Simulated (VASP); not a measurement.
# CaS (Oldhamite): a GW gap and what it depends on, part 2 of 2

How far does the GW correction to the gap of CaS (Oldhamite) depend on the settings? The starting structure is a measured crystal structure from the Crystallography Open Database. Cell and atoms stay as given.

VASP 6.6.1.

Results so far: G0W0 (response cutoff 100 eV, 4×4×4 mesh) 4.03 eV; G0W0 (response cutoff 160 eV, 4×4×4 mesh) 4.17 eV.

**4. G0W0 (response cutoff 240 eV, 4×4×4 mesh)**

Level of this step: G0W0 on LDA; plane waves and PAW (Ca_sv_GW, S_GW) (VASP).

It reads the orbitals and their derivatives (WAVECAR and WAVEDER) of a run with the empty bands, which follows a ground-state run; neither is shown.

INCAR

```
SYSTEM = CaS
PREC = Accurate
ENCUT = 300
ISMEAR = 0
SIGMA = 0.01
LREAL = .FALSE.
GGA = CA
NBANDS = 392
ALGO = EVGW0
NELMGW = 1
ENCUTGW = 240
NOMEGA = 40
PRECFOCK = Fast
NBANDSGW = 16
LWAVE = .FALSE.
LCHARG = .FALSE.
```

POSCAR

```
CaS
1.0
    0.0000000000      2.8451500000      2.8451500000
    2.8451500000      0.0000000000      2.8451500000
    2.8451500000      2.8451500000      0.0000000000
Ca S
1 1
Direct
    0.0000000000      0.0000000000      0.0000000000
    0.5000000000      0.5000000000      0.5000000000
```

KPOINTS

```
Automatic mesh
0
Gamma
4 4 4
0 0 0
```

Potentials, in the order of the species: Ca_sv_GW and S_GW (LDA family, release 64).

Started as:

```
$ mpirun -np 4 vasp_std
```

The program printed:

```text
[banner, memory and clock lines left out]
running    4 mpi-ranks, on    1 nodes
[...]
|                                                                             |
|           W    W    AA    RRRRR   N    N  II  N    N   GGGG   !!!           |
|           W    W   A  A   R    R  NN   N  II  NN   N  G    G  !!!           |
|           W    W  A    A  R    R  N N  N  II  N N  N  G       !!!           |
|           W WW W  AAAAAA  RRRRR   N  N N  II  N  N N  G  GGG   !            |
|           WW  WW  A    A  R   R   N   NN  II  N   NN  G    G                |
|           W    W  A    A  R    R  N    N  II  N    N   GGGG   !!!           |
|                                                                             |
|     The default for ENCUTGWSOFT is different in this version of VASP.       |
|     please manually set ENCUTGWSOFT =240 in the INCAR file.                 |
|                                                                             |

 LDA part: xc-table for (Slater(with rela. corr.)+CA(PZ))
[...]
total number of BLAS operations       2567.53 Gflops
NQ=   4    0.2500    0.2500    0.0000,
|.........|.........|.........|.........|.........|.........|.........|.........
 performed       3014000 updates of chi_q(r,r)
 total number of BLAS operations       3532.04 Gflops
NQ=   5    0.5000    0.2500    0.0000,
|.........|.........|.........|.........|.........|.........|.........|.........
 performed       4159000 updates of chi_q(r,r)
 total number of BLAS operations       4926.32 Gflops
NQ=   6   -0.2500    0.2500    0.0000,
|.........|.........|.........|.........|.........|.........|.........|.........
 performed       5179000 updates of chi_q(r,r)
 total number of BLAS operations       6225.93 Gflops
NQ=   7    0.5000    0.5000    0.0000,
|.........|.........|.........|.........|.........|.........|.........|.........
 performed       5848000 updates of chi_q(r,r)
 total number of BLAS operations       7031.86 Gflops
NQ=   8   -0.2500    0.5000    0.2500,
|.........|.........|.........|.........|.........|.........|.........|.........
 performed       6717000 updates of chi_q(r,r)
 total number of BLAS operations       8123.16 Gflops
 resolving degeneracies of screened two electron integrals

 calculate QP shifts <psi_nk| G(iteration)W_0 |psi_nk>: iteration 1
 entering main loop
[key lines of the parts left out:]
E-fermi :   4.9797
```

Wall time 67 s (4 MPI ranks of Intel Xeon 6975P-C (Granite Rapids), shared host); peak memory 1.3 GiB; 4.4 min of CPU time.

Parts of OUTCAR (step 4):

```text
 QP shifts <psi_nk| G(iteration)W_0 |psi_nk>: iteration 1
 for sc-GW calculations column KS-energies equals QP-energies in previous step
 and V_xc(KS)=  KS-energies - (<T + V_ion + V_H > + <T+V_H+V_ion>^1  + <V_x>^1)
 k-point   1 :       0.0000    0.0000    0.0000
  band No.  KS-energies  QP-energies   sigma(KS)   V_xc(KS)     V^pw_x(r,r')   Z            occupation Imag(sigma)
    ...
      5      -7.3821      -8.4572     -14.7108     -13.1382     -20.9930       0.6836       2.0000       1.4789
      6       3.9125       2.8739     -14.6309     -13.2649     -16.0702       0.7604       2.0000       0.1821
      7       3.9125       2.8739     -14.6309     -13.2649     -16.0702       0.7604       2.0000       0.1821
      8       3.9125       2.8739     -14.6309     -13.2649     -16.0702       0.7604       2.0000       0.1821
      9       7.8127       8.4150      -9.1353      -9.8943      -5.0355       0.7935       0.0000      -0.2228
     10       7.8676       9.3944     -10.3636     -12.3287      -5.8465       0.7770       0.0000      -0.2705
     11       7.8676       9.3944     -10.3636     -12.3287      -5.8465       0.7770       0.0000      -0.2705
     12       7.8676       9.3944     -10.3636     -12.3287      -5.8465       0.7770       0.0000      -0.2705
    ...

[... 1 part as in an earlier step ...]

[... 2 further parts left out ...]
[key lines of the parts left out:]
E-fermi :   4.9797
```

G0W0 (response cutoff 240 eV, 4×4×4 mesh): the quasiparticle gap on this mesh is 4.255 eV, +2.121 eV from the LDA gap on the same points, with 392 bands.

**5. GW0 with iterated eigenvalues (response cutoff 160 eV, 4×4×4 mesh)**

It reads the orbitals and their derivatives (WAVECAR and WAVEDER) of a run with the empty bands, which follows a ground-state run; neither is shown.

INCAR: that of step 4 with these lines changed.

```diff
@@ -7,6 +7,6 @@
 GGA = CA
-NBANDS = 392
+NBANDS = 212
 ALGO = EVGW0
-NELMGW = 1
-ENCUTGW = 240
+NELMGW = 4
+ENCUTGW = 160
 NOMEGA = 40
```

POSCAR is that of step 4.

KPOINTS is that of step 4.

Started as:

```
$ mpirun -np 4 vasp_std
```

The program printed:

```text
[banner, memory and clock lines left out]
running    4 mpi-ranks, on    1 nodes
[...]
[... a notice as in an earlier step ...]

 LDA part: xc-table for (Slater(with rela. corr.)+CA(PZ))
 , standard interpolation
 found WAVECAR, reading the header
 POSCAR, INCAR and KPOINTS ok, starting setup
[...]
reading WAVECAR
 the WAVECAR file was read successfully
 initial charge from wavefunction
 available memory per node:    113.76 GB, setting MAXMEM to    116486

 The Fermi energy was updated, please check that it is located mid-gap
 values below the HOMO (VB) or above the LUMO (CB) will cause erroneous energies
 E-fermi :   4.9797

 calculate exact exchange contribution
 the WAVEDER file was read successfully
energies w=
    0.000    0.000    0.932    0.000    1.859    0.000    2.775    0.000
    3.676    0.000    4.560    0.000    5.425    0.000    6.270    0.000
    7.096    0.000    7.905    0.000    8.701    0.000    9.485    0.000
[...]
total number of BLAS operations        375.49 Gflops
NQ=   4    0.2500    0.2500    0.0000,
|.........|.........|.........|.........|.........|.........|.........|.........
 performed       1614000 updates of chi_q(r,r)
 total number of BLAS operations        550.34 Gflops
NQ=   5    0.5000    0.2500    0.0000,
|.........|.........|.........|.........|.........|.........|.........|.........
 performed       2229000 updates of chi_q(r,r)
 total number of BLAS operations        776.00 Gflops
NQ=   6   -0.2500    0.2500    0.0000,
|.........|.........|.........|.........|.........|.........|.........|.........
 performed       2777000 updates of chi_q(r,r)
 total number of BLAS operations        969.36 Gflops
NQ=   7    0.5000    0.5000    0.0000,
|.........|.........|.........|.........|.........|.........|.........|.........
 performed       3135000 updates of chi_q(r,r)
 total number of BLAS operations       1110.57 Gflops
NQ=   8   -0.2500    0.5000    0.2500,
|.........|.........|.........|.........|.........|.........|.........|.........
 performed       3601000 updates of chi_q(r,r)
 total number of BLAS operations       1272.10 Gflops
 resolving degeneracies of screened two electron integrals

 calculate QP shifts <psi_nk| G(iteration)W_0 |psi_nk>: iteration 4
 entering main loop
```

The job ended after 78 s (4 MPI ranks; peak memory 0.81 GiB).

OUTCAR, selected parts (step 5):

```text
 QP shifts <psi_nk| G(iteration)W_0 |psi_nk>: iteration 2
 k-point   1 :       0.0000    0.0000    0.0000
  band No. old QP-enery  QP-energies   sigma(KS)   T+V_ion+V_H  V^pw_x(r,r')   Z            occupation Imag(sigma)
    ...
      5      -8.3525      -8.6311     -14.5166       5.7561     -20.9930       0.6828       2.0000       1.5171
      6       2.9920       2.8468     -14.3757      17.1775     -16.0702       0.7633       2.0000       0.2171
      7       2.9920       2.8468     -14.3757      17.1775     -16.0702       0.7633       2.0000       0.2171
      8       2.9920       2.8468     -14.3757      17.1775     -16.0702       0.7633       2.0000       0.2171
      9       8.4800       8.6222      -9.0493      17.7070      -5.0355       0.8000       0.0000      -0.2021
     10       9.4447       9.7269     -10.3890      20.1962      -5.8465       0.7782       0.0000      -0.2567
     11       9.4447       9.7269     -10.3890      20.1962      -5.8465       0.7782       0.0000      -0.2567
     12       9.4447       9.7269     -10.3890      20.1962      -5.8465       0.7782       0.0000      -0.2567
    ...

 QP shifts <psi_nk| G(iteration)W_0 |psi_nk>: iteration 3
 k-point   1 :       0.0000    0.0000    0.0000
  band No. old QP-enery  QP-energies   sigma(KS)   T+V_ion+V_H  V^pw_x(r,r')   Z            occupation Imag(sigma)
    ...
      5      -8.6311      -8.7017     -14.4909       5.7561     -20.9930       0.6810       2.0000       1.5337
      6       2.8468       2.8213     -14.3641      17.1775     -16.0702       0.7634       2.0000       0.2179
      7       2.8468       2.8213     -14.3641      17.1775     -16.0702       0.7634       2.0000       0.2179
      8       2.8468       2.8213     -14.3641      17.1775     -16.0702       0.7634       2.0000       0.2179
      9       8.6222       8.6482      -9.0523      17.7070      -5.0355       0.7991       0.0000      -0.2015
     10       9.7269       9.7745     -10.4081      20.1962      -5.8465       0.7782       0.0000      -0.2589
     11       9.7269       9.7745     -10.4081      20.1962      -5.8465       0.7782       0.0000      -0.2589
     12       9.7269       9.7745     -10.4081      20.1962      -5.8465       0.7782       0.0000      -0.2589
    ...

 QP shifts <psi_nk| G(iteration)W_0 |psi_nk>: iteration 4
 k-point   1 :       0.0000    0.0000    0.0000
  band No. old QP-enery  QP-energies   sigma(KS)   T+V_ion+V_H  V^pw_x(r,r')   Z            occupation Imag(sigma)
    ...
      5      -8.7017      -8.7189     -14.4831       5.7561     -20.9930       0.6809       2.0000       1.5396
      6       2.8213       2.8164     -14.3626      17.1775     -16.0702       0.7635       2.0000       0.2179
      7       2.8213       2.8164     -14.3626      17.1775     -16.0702       0.7635       2.0000       0.2179
      8       2.8213       2.8164     -14.3626      17.1775     -16.0702       0.7635       2.0000       0.2179
      9       8.6482       8.6527      -9.0532      17.7070      -5.0355       0.7996       0.0000      -0.2014
     10       9.7745       9.7823     -10.4117      20.1962      -5.8465       0.7784       0.0000      -0.2593
     11       9.7745       9.7823     -10.4117      20.1962      -5.8465       0.7784       0.0000      -0.2593
     12       9.7745       9.7823     -10.4117      20.1962      -5.8465       0.7784       0.0000      -0.2593
    ...

[... 3 parts as in an earlier step ...]

[... 1 further part left out ...]
[key lines of the parts left out:]
E-fermi :   4.9797
```

GW0 with iterated eigenvalues (response cutoff 160 eV, 4×4×4 mesh): the quasiparticle gap on this mesh is 4.589 eV, +2.455 eV from the LDA gap on the same points, with 212 bands.

**6. G0W0 (response cutoff 100 eV, 6×6×6 mesh)**

It reads the orbitals and their derivatives (WAVECAR and WAVEDER) of a run with the empty bands, which follows a ground-state run; neither is shown.

INCAR: that of step 5 with these lines changed.

```diff
@@ -7,6 +7,6 @@
 GGA = CA
-NBANDS = 212
+NBANDS = 108
 ALGO = EVGW0
-NELMGW = 4
-ENCUTGW = 160
+NELMGW = 1
+ENCUTGW = 100
 NOMEGA = 40
```

POSCAR is that of step 5.

KPOINTS

```
Automatic mesh
0
Gamma
6 6 6
0 0 0
```

Started as:

```
$ mpirun -np 4 vasp_std
```

The program printed:

```text
[banner, memory and clock lines left out]
running    4 mpi-ranks, on    1 nodes
[...]
[... a notice as in an earlier step ...]

 LDA part: xc-table for (Slater(with rela. corr.)+CA(PZ))
 , standard interpolation
 found WAVECAR, reading the header
 POSCAR, INCAR and KPOINTS ok, starting setup
[...]
reading WAVECAR
 the WAVECAR file was read successfully
 initial charge from wavefunction
 available memory per node:    112.91 GB, setting MAXMEM to    115620

 The Fermi energy was updated, please check that it is located mid-gap
 values below the HOMO (VB) or above the LUMO (CB) will cause erroneous energies
 E-fermi :   4.9745

 calculate exact exchange contribution
 the WAVEDER file was read successfully
energies w=
    0.000    0.000    0.932    0.000    1.859    0.000    2.775    0.000
    3.676    0.000    4.560    0.000    5.424    0.000    6.269    0.000
    7.096    0.000    7.905    0.000    8.701    0.000    9.485    0.000
[...]
total number of BLAS operations        754.54 Gflops
NQ=  12   -0.3333    0.3333    0.0000,
|.........|.........|.........|.........|.........|.........|.........|.........
 performed       9354000 updates of chi_q(r,r)
 total number of BLAS operations        822.23 Gflops
NQ=  13    0.5000    0.5000    0.0000,
|.........|.........|.........|.........|.........|.........|.........|.........
 performed       9858000 updates of chi_q(r,r)
 total number of BLAS operations        869.31 Gflops
NQ=  14    0.5000    0.3333    0.1667,
|.........|.........|.........|.........|.........|.........|.........|.........
 performed      10874000 updates of chi_q(r,r)
 total number of BLAS operations        952.23 Gflops
NQ=  15   -0.3333    0.3333    0.1667,
|.........|.........|.........|.........|.........|.........|.........|.........
 performed      11800000 updates of chi_q(r,r)
 total number of BLAS operations       1032.37 Gflops
NQ=  16   -0.3333    0.5000    0.1667,
|.........|.........|.........|.........|.........|.........|.........|.........
 performed      12629000 updates of chi_q(r,r)
 total number of BLAS operations       1104.14 Gflops
 resolving degeneracies of screened two electron integrals

 calculate QP shifts <psi_nk| G(iteration)W_0 |psi_nk>: iteration 1
 entering main loop
```

It took 63 s on 4 MPI ranks; peak memory 0.93 GiB.

OUTCAR, selected parts (step 6):

```text
 QP shifts <psi_nk| G(iteration)W_0 |psi_nk>: iteration 1
 for sc-GW calculations column KS-energies equals QP-energies in previous step
 and V_xc(KS)=  KS-energies - (<T + V_ion + V_H > + <T+V_H+V_ion>^1  + <V_x>^1)
 k-point   1 :       0.0000    0.0000    0.0000
  band No.  KS-energies  QP-energies   sigma(KS)   V_xc(KS)     V^pw_x(r,r')   Z            occupation Imag(sigma)
    ...
      5      -7.3929      -8.1544     -14.2523     -13.1392     -20.9946       0.6841       2.0000       1.5190
      6       3.9021       3.2112     -14.1692     -13.2646     -15.9671       0.7638       2.0000       0.1948
      7       3.9021       3.2112     -14.1692     -13.2646     -15.9671       0.7638       2.0000       0.1948
      8       3.9021       3.2112     -14.1692     -13.2646     -15.9671       0.7638       2.0000       0.1948
      9       7.8088       8.5951      -8.9117      -9.8957      -5.1298       0.7991       0.0000      -0.2003
     10       7.8684       9.5684     -10.1551     -12.3277      -5.8854       0.7825       0.0000      -0.2431
     11       7.8684       9.5684     -10.1551     -12.3277      -5.8854       0.7825       0.0000      -0.2431
     12       7.8684       9.5684     -10.1551     -12.3277      -5.8854       0.7825       0.0000      -0.2431
    ...

[... 1 part as in an earlier step ...]

[... 2 further parts left out ...]
[key lines of the parts left out:]
E-fermi :   4.9745
```

G0W0 (response cutoff 100 eV, 6×6×6 mesh): the quasiparticle gap on this mesh is 4.045 eV, +1.900 eV from the LDA gap on the same points, with 108 bands.

**7. All runs side by side**

```tsv
run	LDA gap on the mesh (eV)	GW gap (eV)	correction (eV)	bands
G0W0 (response cutoff 100 eV, 4×4×4 mesh)	2.134	4.026	1.892	108
G0W0 (response cutoff 160 eV, 4×4×4 mesh)	2.134	4.174	2.04	212
G0W0 (response cutoff 240 eV, 4×4×4 mesh)	2.134	4.255	2.121	392
GW0 with iterated eigenvalues (response cutoff 160 eV, 4×4×4 mesh)	2.134	4.589	2.455	212
G0W0 (response cutoff 100 eV, 6×6×6 mesh)	2.145	4.045	1.9	108
```

**8. Summary of results**

- gap, G0W0 (response cutoff 100 eV, 4×4×4 mesh): 4.026 eV
- gap, G0W0 (response cutoff 160 eV, 4×4×4 mesh): 4.174 eV
- gap, G0W0 (response cutoff 240 eV, 4×4×4 mesh): 4.255 eV
- gap, GW0 with iterated eigenvalues (response cutoff 160 eV, 4×4×4 mesh): 4.589 eV
- gap, G0W0 (response cutoff 100 eV, 6×6×6 mesh): 4.045 eV

**Reading.** The correction to the LDA gap of CaS (Oldhamite) is +1.892 eV at a response cutoff of 100 eV, +2.040 eV at a response cutoff of 160 eV, +2.121 eV at a response cutoff of 240 eV. The number of bands rises with the cutoff. On a 6×6×6 mesh in place of 4×4×4 the correction is +1.900 eV against +1.892 eV. The quasiparticle gap is indirect in all runs, and the LDA gap on the same mesh may lie between other points, in which case the correction mixes two transitions. Iterating the eigenvalues in G raises the gap by +0.415 eV. From a response cutoff of 160 to 240 eV the correction still moves by +0.081 eV, so cutoff and bands aren't shown to be converged. The LDA gap along the bands, from another run on this structure, is 2.135 eV. On the 4×4×4 mesh it is 2.134 eV, so this mesh comes close to the edges. On the 6×6×6 mesh it is 2.145 eV, so this mesh comes close to the edges. Further runs on this material are not shown.

**Going back to the frequency grid**

One setting of the run of step 5 needs a second look, although the log doesn't warn of it: the frequency grid. NOMEGA = 40 has to cover frequencies up to 286 eV, and near 10 eV its points are 0.78 eV apart. A coarse grid also brings a wide broadening, because the default CSHIFT goes as OMEGAMAX/NOMEGA, and that shifts the quasiparticle levels.

The cure is more frequencies, with the end of the grid's dense part (OMEGAMAX) set by hand. CSHIFT is fixed as well, or the broadening would change with every grid. After a fresh ground state and empty bands, the GW step runs with these changes:

```diff
-NOMEGA = 40
+NOMEGA = 384
+KPAR = 2
+MAXMEM = 1400
+OMEGAMAX = 30
+CSHIFT = 0.2
```

MAXMEM only caps each rank's memory and KPAR shares the k points among the ranks. Started by `mpirun -np 8 vasp_std`, it gives these band edges in OUTCAR:

```text
 k-point   1 :       0.0000    0.0000    0.0000
  band No. old QP-enery  QP-energies   sigma(KS)   T+V_ion+V_H  V^pw_x(r,r')   Z            occupation Imag(sigma)
    ...
      8       2.8783       2.8736     -14.3055      17.1776     -16.0703       0.7590       2.0000       0.0336
    ...
 k-point   7 :       0.5000    0.5000    0.0000
  band No. old QP-enery  QP-energies   sigma(KS)   T+V_ion+V_H  V^pw_x(r,r')   Z            occupation Imag(sigma)
    ...
      9       7.3275       7.3334      -9.1829      16.5177      -5.2320       0.7975       0.0000      -0.0424
```

One finer run alone wouldn't show convergence, so it is part of a series:

| run | NOMEGA | OMEGAMAX (eV) | CSHIFT (eV) | spacing near 10 eV (eV) | gap (eV) | wall time |
| --- | --- | --- | --- | --- | --- | --- |
| first run | 40 | default | default | 0.78 | 4.589 | 78 s |
| the same again | 40 | default | default | 0.78 | 4.589 | 2.5 min |
| test | 192 | 30 | 0.4 | 0.30 | 4.479 | 4.6 min |
| test | 192 | 30 | 0.2 | 0.30 | 4.454 | 4.6 min |
| rerun | 384 | 30 | 0.2 | 0.15 | 4.460 | 7 min |

Doubling the grid from 192 to 384 points moves the gap by 6 meV. Halving the broadening from 0.4 to 0.2 eV moves it by 25 meV. So the frequency integration is now good to about 0.03 eV. The first run was on 4 MPI ranks of Intel Xeon 6975P-C (Granite Rapids), shared host. The new runs used another build of VASP 6.6.1, on 8 MPI ranks of AMD EPYC (Zen 4) in a virtual machine, shared host.

Each of these GW runs was repeated in this way:

| run | first gap (eV) | rerun (eV) | change (eV) | direct gap (eV) | NOMEGA | last doubling (eV) | wall time, on various hosts |
| --- | --- | --- | --- | --- | --- | --- | --- |
| G0W0 on LDA, 108 bands, ENCUTGW 100 eV, 4×4×4 mesh | 4.026 | 3.926 | -0.100 | 4.942 → 4.840 | 40 → 384 | -0.006 | 9.6 s (4 ranks) → 20 s (4 ranks) |
| G0W0 on LDA, 212 bands, ENCUTGW 160 eV, 4×4×4 mesh | 4.174 | 4.067 | -0.107 | 5.065 → 4.955 | 40 → 384 | -0.004 | 22 s (4 ranks) → 94 s (4 ranks) |
| evGW0 on LDA, 212 bands, ENCUTGW 160 eV, 4×4×4 mesh (step 5) | 4.589 | 4.460 | -0.130 | 5.502 → 5.372 | 40 → 384 | +0.006 | 78 s (4 ranks) → 7 min (8 ranks) |
| G0W0 on LDA, 392 bands, ENCUTGW 240 eV, 4×4×4 mesh (step 4) | 4.255 | 4.150 | -0.105 | 5.133 → 5.025 | 40 → 384 | -0.001 | 67 s (4 ranks) → 2.5 min (8 ranks) |
| G0W0 on LDA, 108 bands, ENCUTGW 100 eV, 6×6×6 mesh (step 6) | 4.045 | 3.956 | -0.089 | 4.962 → 4.870 | 40 → 384 | +0.001 | 63 s (4 ranks) → 2.3 min (6 ranks) |

The coarse grids put every gap too high, by 0.09 to 0.13 eV. The reruns' values replace them. The error isn't the same in every run: differences between these gaps change by up to 0.04 eV, so comparisons between the runs should be read from the reruns too. Any other number above that rests on the quasiparticle levels is still that of the coarse grid. Convergence in the bands, the response cutoff and the k mesh is a separate matter, which this test doesn't settle.

[Lines on the potential files, build, host, timing and source positions are cut from VASP's logs without a mark.]

[Logs are printed without paths, hosts, clocks, repeated set-up lines and the standing remarks that a program may print on its own settings, such as how far it seeks lower states.]

[Hosts, paths, dates, database ids (printed as entryN), source tags and the programs' standing remarks are cut or masked in the printed files.]
